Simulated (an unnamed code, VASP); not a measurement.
# TiNb2 (Nb-Ti-Nb stack, (111) layers) in two plane-wave programs, part 2 of 2

One calculation is typed for both programs; each brings its own data sets. How far apart do they land? Of the first pair: The structure shown is the start of the unnamed-code relaxation below; VASP solves that cell, so the two are compared at the walk's first step.

VASP 6.6.1 and the unnamed code.

So far. Step 3 (VASP: single point, PBEsol, start cell, pair 1): The run ends at a pressure of -2.41 GPa, with forces up to 0.34 eV/Å.

## Step 6: VASP: single point, PBEsol, relaxed cell, pair 2

Level of this step: PBEsol; plane waves and PAW (Nb_sv, Ti_sv) (VASP).

The same cell, functional, mesh and smearing now go to VASP, with its own data sets.

The input, INCAR:

```
SYSTEM = TiNb2
PREC = Accurate
ENCUT = 400
EDIFF = 1E-06
NELM = 120
ISMEAR = 0
SIGMA = 0.1
LREAL = .FALSE.
ALGO = Normal
GGA = PS
NBANDS = 25
LASPH = .TRUE.
LORBIT = 11
LWAVE = .FALSE.
LCHARG = .FALSE.
ISIF = 2
LDIPOL = .TRUE.
IDIPOL = 3
DIPOL = 0.5 0.5 0.237
LVHAR = .TRUE.
GGA_COMPAT = .FALSE.
NELMDL = -8
KPAR = 2
```

The input, POSCAR:

```
TiNb2
1.0
    2.7974279191      0.0000027631      0.0000000000
   -1.3987163524      2.4226422617      0.0000000000
    0.0000000000      0.0000000000     33.3453454395
Nb Ti
2 1
Direct
    0.0000000000      0.0000000000      0.1638673285
    0.6666666667      0.3333333333      0.3091423162
    0.3333333333      0.6666666667      0.2365048224
```

The input, KPOINTS:

```
Automatic mesh
0
Gamma
12 12 1
0 0 0
```

Potentials, in the order of the species: Nb_sv and Ti_sv (PBE family, release 64).

Launch:

```sh
mpirun -np 2 vasp_std
```

Some long numbers in the logs are rounded to 6 decimals here.

Log:

```text
[banner, memory and clock lines left out]
running    2 mpi-ranks, on    1 nodes
[...]
[... a notice as in an earlier step ...]

 LDA part: xc-table for (Slater+PW92), standard interpolation
 POSCAR, INCAR and KPOINTS ok, starting setup
[...]
entering main loop
       N       E                     dE             d eps       ncg     rms          rms(c)
DAV:   1     0.293204368342E+03    0.29320E+03   -0.19950E+04  1374   0.110E+03
DAV:   2     0.103373690517E+02   -0.28287E+03   -0.27764E+03  1173   0.387E+02
DAV:   3    -0.263225754957E+02   -0.36660E+02   -0.35867E+02  1754   0.994E+01
DAV:   4    -0.301426956108E+02   -0.38201E+01   -0.37473E+01  1463   0.308E+01
[...]
DAV:  23    -0.276594067665E+02   -0.14054E-04   -0.53053E-07   714   0.444E-03    0.753E-04
DAV:  24    -0.276594177439E+02   -0.10977E-04   -0.44429E-07   731   0.301E-03    0.109E-03
DAV:  25    -0.276594183005E+02   -0.55665E-06   -0.50213E-08   583   0.222E-03
   1 F= -.27659418E+02 E0= -.27646225E+02  d E =-.263872E-01
```

Hardware: 2 MPI ranks of Intel Xeon Platinum 8375C at 2.90GHz (Ice Lake), shared host.

OUTCAR, selected parts (step 6):

```text
  Total       -0.3184461     -0.3184461     -0.3149419     -0.0000000      0.0000000     -0.0000000
  in kB       -2.2576825     -2.2576825     -2.2328387     -0.0000000      0.0000000     -0.0000000
  external PRESSURE =      -2.2494012 kB  Pullay stress =       0.0000000 kB

 POSITION                                       TOTAL-FORCE (eV/Angst)
 -----------------------------------------------------------------------------------
      0.00000      0.00000      5.46421         0.000000     -0.000000      0.006984
      1.39871      0.80755     10.30846         0.000000      0.000000     -0.006984
     -0.00000      1.61510      7.88634        -0.000000      0.000000      0.000000
 -----------------------------------------------------------------------------------
    total drift:                                0.000000      0.000000     -0.000095

  FREE ENERGIE OF THE ION-ELECTRON SYSTEM (eV)
  ---------------------------------------------------
  free  energy   TOTEN  =       -27.6594183005 eV

  energy  without entropy=      -27.6330310671  energy(sigma->0) =      -27.64622468

[... 1 part as in an earlier step ...]

[... 2 further parts left out ...]
[key lines of the parts left out:]
E-fermi :  -1.3867
```

The run ends at a pressure of -0.22 GPa, with forces up to 0.0070 eV/Å.

## Step 7: Side by side

The largest component of a force difference here is 8 meV/Å. Where the cell holds vacuum, a pressure given here is an average over it and none of the material.

## Step 8: unnamed code: relaxation, PBEsol

This run makes the geometry at which the two programs are then compared.

The structure compared here is the end of the unnamed-code relaxation.

The input, input.yaml:

```yaml
crystal:
  lattice:
    - [2.7974279191, 2.7631e-06, 0.0]
    - [-1.3987163524, 2.4226422617, 0.0]
    - [0.0, 0.0, 33.3453454395]
  atoms:
    - { symbol: Nb, position: [0.0, 0.0, 0.1638673285] }
    - { symbol: Ti, position: [0.3333333333, 0.6666666667, 0.2365048224] }
    - { symbol: Nb, position: [0.6666666667, 0.3333333333, 0.3091423162] }
  periodic: [true, true, false]
kpoints:
  mp_grid: { grid: [12, 12, 1] }
hamiltonian:
  xc: pbesol
  pseudopotentials: { kind: paw, paw: { folder: soft_1 }, xc_functional: pbe }
scf:
  occupations: { method: methfessel_paxton, width: 0.2 }
output:
  forces: true
  stress: true
  eigenvalues: true
relax:
  adjacent_minimum: "off"
  f_tol: 0.001
  max_steps: 60
  cell: { stress_2d_tol: 0.002 }
```

Launch:

```sh
dft run input.yaml --threads 4 --pin off --max-ram 12288MiB --backend cpu --events-out ev --progress --plain --runs-dir out
```

Log:

```text
[...]
Crystal: 3 atoms, lattice volume = 225.987 Å³
Basis set: ecut = 420 eV, 4467 PW (Γ), exchange–correlation on 40×40×450 points (8 copies of the dense FFT grid, shifted against one another)
Bands: 23, of which v1, the nominal top of the filled ones, is band 19 counted from 1 (18 counted from 0)
Symmetry: 12 space group operations
[...]
k-points: 19 of 144
[...]
--- Relaxed structure (4 steps of the walk, 4 accepted, 1 SCFs on fresh bases) ---
[...]
cell:  # Å, volume = 225.6418 Å³
    - [2.795290, 2.7609506072006515e-6, 0]
    - [-1.397647, 2.420790, 0]
    - [0, 0, 33.3453454395]
  atoms:
    - { symbol: Nb, position: [0, 0, 0.163782] }
    - { symbol: Ti, position: [0.333333, 0.666667, 0.236505] }
    - { symbol: Nb, position: [0.666667, 0.333333, 0.309228] }
[key lines of the parts left out:]
SCF converged after 7 iterations
Free energy (F): -11462.283099 eV
Fermi energy:    -5.056442 eV
P = ½ c Tr σ = -0.0014 N/m
```

Run time: 12 s. Hardware: 4 threads of Arm Neoverse V1, shared host; peak memory 0.58 GiB.

## Step 9: VASP: single point, PBEsol, relaxed cell, pair 3

The same cell, functional, mesh and smearing now go to VASP, with its own data sets.

Edit INCAR of step 6 so:

```diff
@@ -5,4 +5,4 @@
 NELM = 120
-ISMEAR = 0
-SIGMA = 0.1
+ISMEAR = 1
+SIGMA = 0.2
 LREAL = .FALSE.
```

The input, POSCAR:

```
TiNb2
1.0
    2.7952896671      0.0000027610      0.0000000000
   -1.3976472246      2.4207904822      0.0000000000
    0.0000000000      0.0000000000     33.3453454395
Nb Ti
2 1
Direct
    0.0000000000      0.0000000000      0.1637815898
    0.6666666667      0.3333333333      0.3092280549
    0.3333333333      0.6666666667      0.2365048224
```

KPOINTS is that of step 6.

Launch:

```sh
mpirun -np 2 vasp_std
```

Log:

```text
[... set-up lines as in an earlier step ...]
 entering main loop
       N       E                     dE             d eps       ncg     rms          rms(c)
DAV:   1     0.291981388464E+03    0.29198E+03   -0.19890E+04  1374   0.111E+03
DAV:   2     0.952583720741E+01   -0.28246E+03   -0.27762E+03  1188   0.388E+02
DAV:   3    -0.264634831362E+02   -0.35989E+02   -0.35121E+02  1728   0.989E+01
DAV:   4    -0.301009766377E+02   -0.36375E+01   -0.35796E+01  1463   0.307E+01
[...]
DAV:  23    -0.276475394991E+02   -0.15181E-04   -0.51409E-07   750   0.390E-03    0.679E-04
DAV:  24    -0.276475502185E+02   -0.10719E-04   -0.39485E-07   749   0.307E-03    0.735E-04
DAV:  25    -0.276475509187E+02   -0.70020E-06   -0.45295E-08   615   0.184E-03
   1 F= -.27647551E+02 E0= -.27647170E+02  d E =-.114315E-02
```

Hardware: 2 MPI ranks of Intel Xeon Platinum 8375C at 2.90GHz (Ice Lake), shared host.

OUTCAR, selected parts (step 9):

```text
  Total       -0.3222293     -0.3222293     -0.3181130     -0.0000000      0.0000000      0.0000000
  in kB       -2.2880008     -2.2880008     -2.2587729     -0.0000000      0.0000000      0.0000000
  external PRESSURE =      -2.2782582 kB  Pullay stress =       0.0000000 kB

 POSITION                                       TOTAL-FORCE (eV/Angst)
 -----------------------------------------------------------------------------------
      0.00000      0.00000      5.46135         0.000000     -0.000000      0.007486
      1.39764      0.80693     10.31132        -0.000000      0.000000     -0.007486
     -0.00000      1.61386      7.88634         0.000000      0.000000     -0.000000
 -----------------------------------------------------------------------------------
    total drift:                                0.000000      0.000000     -0.000101

  FREE ENERGIE OF THE ION-ELECTRON SYSTEM (eV)
  ---------------------------------------------------
  free  energy   TOTEN  =       -27.6475509187 eV

  energy  without entropy=      -27.6464077688  energy(sigma->0) =      -27.64716987

[... 1 part as in an earlier step ...]

[... 2 further parts left out ...]
[key lines of the parts left out:]
E-fermi :  -1.3928
```

The run ends at a pressure of -0.23 GPa, with forces up to 0.0075 eV/Å.

## Step 10: Differences

The largest component of a force difference here is 8 meV/Å. Where the cell holds vacuum, a pressure given here is an average over it and none of the material.

## Step 11: What came out

```yaml
r_m_s_force_difference_single_point_pbesol_start_cell_pair_1: 3.0 meV/Å
r_m_s_force_difference_single_point_pbesol_relaxed_cell_pair_2: 3.6 meV/Å
r_m_s_force_difference_single_point_pbesol_relaxed_cell_pair_3: 3.5 meV/Å
```

In words: The r.m.s. force difference is 3.6 meV/Å (single point, PBEsol, relaxed cell, pair 2), within the 12 meV/Å picked in this series as the mark of a large difference. How closely two codes agree says nothing of how well the functional describes the real material.

[Lines on the potential files, build, host, timing and source positions are cut from VASP's logs without a mark.]

[Logs are printed without paths, hosts, clocks, repeated set-up lines and the standing remarks that a program may print on its own settings, such as how far it seeks lower states.]

[Hosts, paths, dates, database ids (printed as entryN), source tags and the programs' standing remarks are cut or masked in the printed files.]
